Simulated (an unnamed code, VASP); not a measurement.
## TiTe2: VASP beside the unnamed code

Wanted: the spread between two codes on one cell, functional and k mesh. The cell is taken from a series of runs on this material, whose earlier steps may have relaxed, scaled, displaced or heated it; both programs get it as it stands.

Calculated with the unnamed code; plane waves, with VASP 6.6.1 beside it; PBE.

## (1) Starting point

The cell holds 3 atoms: 1 Ti and 2 Te. Its edges and angles: a = 3.754 Å, b = 3.754 Å, c = 30.424 Å, α = 90.0°, β = 90.0°, γ = 120.0°. Vacuum lies along c.

## (2) the unnamed code: zone-centre phonons, PBE, pair 1

The unnamed code runs on its PAW soft_1 files.

Second derivatives magnify differences that forces hide, and they need a tight electronic threshold.

File input.yaml:

```yaml
crystal:
  lattice:
    - [3.7539879042, 0.0, 0.0]
    - [-1.8769939521, 3.2510488906, 0.0]
    - [0.0, 0.0, 30.424]
  atoms:
    - { symbol: Ti, position: [0.0, 0.0, 0.328687878] }
    - { symbol: Te, position: [0.3333333333, 0.6666666667, 0.3859427272] }
    - { symbol: Te, position: [0.6666666667, 0.3333333333, 0.2714330288] }
  periodic: [true, true, false]
kpoints:
  mp_grid: { grid: [12, 12, 1] }
hamiltonian:
  xc: pbe
  pseudopotentials: { kind: paw, paw: { folder: soft_1 } }
scf:
  occupations: { method: methfessel_paxton, width: 0.2 }
output:
  eigenvalues: true
phonons:
  method: dfpt
```

The run is started by

```bash
$ dft run input.yaml --threads 8 --pin off --max-ram 16384MiB --backend cpu --events-out ev --progress --plain --runs-dir out
```

Numbers of over 12 decimals in the logs are rounded to 6 here.

Log:

```text
Warning: crystal.symmetry: narrowed to the stabiliser of the run's FFT grids — unitary ops 12 → 6. A phonons.method: dfpt run fills in the rows of the dynamical matrix that it does not solve by its symmetry operations, which is exact only for operations that map its FFT grids onto themselves: filled in by any other, the frequencies could depend on the order in which like atoms are typed, or, by more than the grids' own error, on where the crystal sits among the grids' points. Excluded: 6 operations. The run can therefore solve more perturbations, solve them on more k-points, or both, and cost more. [rest of the remark cut]
Engine: dft, x86_64-unknown-linux-gnu
Pseudopotentials: kind: paw
Pseudopotential: Ti, paw, valence charge 12, recommended cutoff 420 eV (normal), soft_1/Ti.paw
Pseudopotential: Te, paw, valence charge 16, recommended cutoff 420 eV (normal), soft_1/Te.paw
Functional definition: PBE
  parameter kappa = 0.804
  parameter beta = 0.066725
  exchange = pbe_x(kappa = kappa, mu = beta*pi^2/3)
  correlation = pbe_c(beta = beta)
Crystal: 3 atoms, lattice volume = 371.307 Å³
Basis set: ecut = 420 eV, 7313 PW (Γ), exchange–correlation on 54×54×432 points (8 copies of the dense FFT grid, shifted against one another)
Bands: 27, of which v1, the nominal top of the filled ones, is band 22 counted from 1 (21 counted from 0)
Symmetry: 12 space group operations
k-points: 43 of 144 (irreducible under 2 space group operations, time reversal used)
Non-local potential: Ti, projectors of the file, l = 0: 3, l = 1: 2, l = 2: 3, l = 3: 1
Non-local potential: Te, projectors of the file, l = 0: 2, l = 1: 2, l = 2: 2, l = 3: 1
PAW form: soft (Blöchl's): semilocal exchange-correlation on the pseudo side does not see the compensation charge
PAW one-centre angular grid: Ti, 590 points (default); XC on 64 Gauss nodes
PAW one-centre angular grid: Te, 590 points (default); XC on 64 Gauss nodes
Initial density: superposition of atomic densities (neutral atoms: chi_scale 0, normalization atom)
Initial wavefunctions: pseudopotential atomic-orbital guess
Functional: x = pbe(κ = 0.804, μ = 0.219515), c = pbe(β = 0.066725)
SCF iter   1: F=—  HF=-16462.154143 eV  |F-HF|=—  |Δ(HF+E_count)|=         —  Δρ=1.33e-2  dr2=1.44e0  ethr=3.10e-3  ⟨swp⟩=13.2  Hψ=7604  notcnv=0
preconditioner: auto → LDOS  [metal: Δε(μ)=0.055 eV  Ē_g=6.224 eV  σ=0.200 eV  W_gap=0.23  n_scr=18 (ndim 8)  ℏωp=7.7 eV  f_vac=0.743  D(μ)=1.11/eV (n_scr^D=6)  β→1.0]
SCF iter   2: F=—  HF=-16462.528192 eV  |F-HF|=—  |Δ(HF+E_count)|=   3.74e-1  S|Δr|=    0.00e0  Δρ=1.29e-2  dr2=4.24e0  ethr=3.10e-3  ⟨swp⟩=4.2  Hψ=3158  notcnv=0  recentre
SCF iter   3: F=—  HF=-16461.880869 eV  |F-HF|=—  |Δ(HF+E_count)|=   6.47e-1  S|Δr|=    0.00e0  Δρ=4.66e-3  dr2=2.31e-1  ethr=3.10e-3  ⟨swp⟩=4.5  Hψ=2999  notcnv=0
SCF iter   4: F=—  HF=-16461.853836 eV  |F-HF|=—  |Δ(HF+E_count)|=   2.70e-2  S|Δr|=    0.00e0  Δρ=1.97e-3  dr2=1.99e-2  ethr=5.24e-4  ⟨swp⟩=2.4  Hψ=1916  notcnv=0
SCF iter   5: F=—  HF=-16461.850535 eV  |F-HF|=—  |Δ(HF+E_count)|=   3.30e-3  S|Δr|=    0.00e0  Δρ=2.80e-4  dr2=1.77e-4  ethr=4.53e-5  ⟨swp⟩=3.3  Hψ=2111  notcnv=0
SCF iter   6: F=—  HF=-16461.850739 eV  |F-HF|=—  |Δ(HF+E_count)|=   2.05e-4  S|Δr|=    0.00e0  Δρ=7.63e-5  dr2=1.96e-5  ethr=4.02e-7  ⟨swp⟩=3.3  Hψ=2602  notcnv=0
SCF iter   7: F=—  HF=-16461.850754 eV  |F-HF|=—  |Δ(HF+E_count)|=   1.48e-5  S|Δr|=    0.00e0  Δρ=2.00e-5  dr2=1.64e-6  ethr=4.45e-8  ⟨swp⟩=3.0  Hψ=2463  notcnv=0
SCF iter   8: F=—  HF=-16461.850822 eV  |F-HF|=—  |Δ(HF+E_count)|=   6.82e-5  S|Δr|=    0.00e0  Δρ=5.45e-6  dr2=1.64e-7  ethr=3.73e-9  ⟨swp⟩=3.6  Hψ=2550  notcnv=0
SCF iter   9: F=—  HF=-16461.850823 eV  |F-HF|=—  |Δ(HF+E_count)|=   1.23e-7  S|Δr|=    0.00e0  Δρ=7.11e-7  dr2=1.63e-9  ethr=3.73e-10  ⟨swp⟩=3.3  Hψ=2479  notcnv=0
SCF iter  10: F=—  HF=-16461.850823 eV  |F-HF|=—  |Δ(HF+E_count)|=   1.22e-8  S|Δr|=    0.00e0  Δρ=2.32e-7  dr2=2.40e-10  ethr=3.71e-12  ⟨swp⟩=4.1  Hψ=3036  notcnv=0
SCF iter  11: F=-16461.850823 eV  HF=-16461.850823 eV  |F-HF|=1.89e-10  |Δ(HF+E_count)|=   1.56e-9  S|Δr|=    0.00e0  Δρ=3.38e-8  dr2=7.50e-12  ethr=1.00e-12  ⟨swp⟩=12.8  Hψ=9515  notcnv=0
SCF 1 converged in 11 iterations: F = -16461.850823 eV  dr2 = 7.50e-12
  greatest PAW one-centre occupation: 0.999 electrons in one spin orbital (limit 2), on the Ti atom at site 0 (counted from 0), in its partial waves of l = 0
DFPT response loops at Γ: preconditioner auto → none (partly filled bands, converged f_vac=0.750); β = 0.50; Broyden in place of MSR1
SCF converged after 11 iterations
Stability not checked: this state was not tested for a lower state beside it, because cold or Methfessel-Paxton smearing, or corrected tetrahedra, fill the levels in a way that the test cannot read (fill_not_monotonic; see scf.lower_state_search)
Free energy (F): -16461.850823 eV
Harris-Foulkes:  -16461.850823 eV  (|F-HF|=1.89e-10)
Internal energy: -16461.854846 eV  (E = F + TS)
E sigma→0 (E₀):  -16461.851828 eV
Entropy (-TS):   0.004024 eV (1.341 meV/atom)
Fermi energy:    -4.838960 eV
--- Per-component energies (eV) ---
  E_band       = -1328.457569
  E_kinetic    = 623.216089
  E_local      = -87367.784688  (includes V_loc(G=0)·N_el)
  E_nonlocal   = 193.241695
  E_hartree    = 43269.246230
  E_xc         = -360.214949
  E_vxc        = -348.159299  (∫ρ·V_xc dr)
  E_paw        = -10385.684377  (= ΣΔE_a)
  E_vpaw       = -967.464270  (= ΣTr[D̂ρ^β])
  E_aug_tail   = 0.000105  (compensation charges beyond the density's cutoff)
  E_ewald      = 37566.125048
  E_smearing   = 0.004024  (= −TS)
  E_closure    = 0.000000  (closes the sum)
  Σ components = -16461.850823   (vs F -16461.850823, Δ=0.00e0)
--- Band table (eV; the first three rows and the last of 43) ---
  k-point 0: bands = [... 18 lower, -6.3069, -6.2712, -4.4164, -4.4164, -4.3395, -3.6978, -3.6978, -1.4832, ... 1 higher]
  k-point 1: bands = [... 18 lower, -6.2965, -5.9301, -4.8839, -4.6422, -4.3898, -3.6837, -3.5466, -1.9351, ... 1 higher]
  k-point 2: bands = [... 18 lower, -6.2842, -6.0315, -5.7260, -5.0130, -4.4855, -3.6123, -3.3992, -2.5336, ... 1 higher]
  k-point 42: bands = [... 18 lower, -7.4913, -7.1201, -7.0842, -6.4677, -3.9617, -3.7417, -3.4611, -2.8658, ... 1 higher]
--- Phonons (Γ-DFPT): 6 representative perturbations + reference, on 43 of 144 k-points (Σ response iterations 31) ---
  ASR residual: 1.144e-4 → 0.000e0 eV/Å²; symmetrization residual: 2.406e-5 eV/Å²
  The last average, over the group as it would stand without the narrowing to the FFT grids, took up to 3.220e-6 eV/Å² of the zone centre's force constants
  ASR residual per site (eV/Å²): 1.14e-4 4.08e-5 3.46e-5
  Γ frequencies (cm⁻¹): 0.00 0.00 0.00 92.21 92.21 134.03 155.11 155.11 261.80
  non-analytic LO–TO correction: not included (Born effective charges unavailable; polar crystals: no LO–TO splitting at Γ)
```

Run time: 21 s. Hardware: 8 threads of AMD EPYC 9B45 (Zen 5), shared host; peak memory 2 GiB.

In the SCF lines HF is the Harris–Foulkes energy and dr2 the Hartree energy of the density residual, in eV; the loop may stop once dr2 is under the threshold and the program's other checks hold. Hψ counts applications of the Hamiltonian.

[end of part 1 of 3]

[Lines on the potential files, build, host, timing and source positions are cut from VASP's logs without a mark.]

[Logs are printed without paths, hosts, clocks, repeated set-up lines and the standing remarks that a program may print on its own settings, such as how far it seeks lower states.]

[Hosts, paths, dates, database ids (printed as entryN), source tags and the programs' standing remarks are cut or masked in the printed files.]

[VASP runs that did not converge can be left out without a line of their own.]
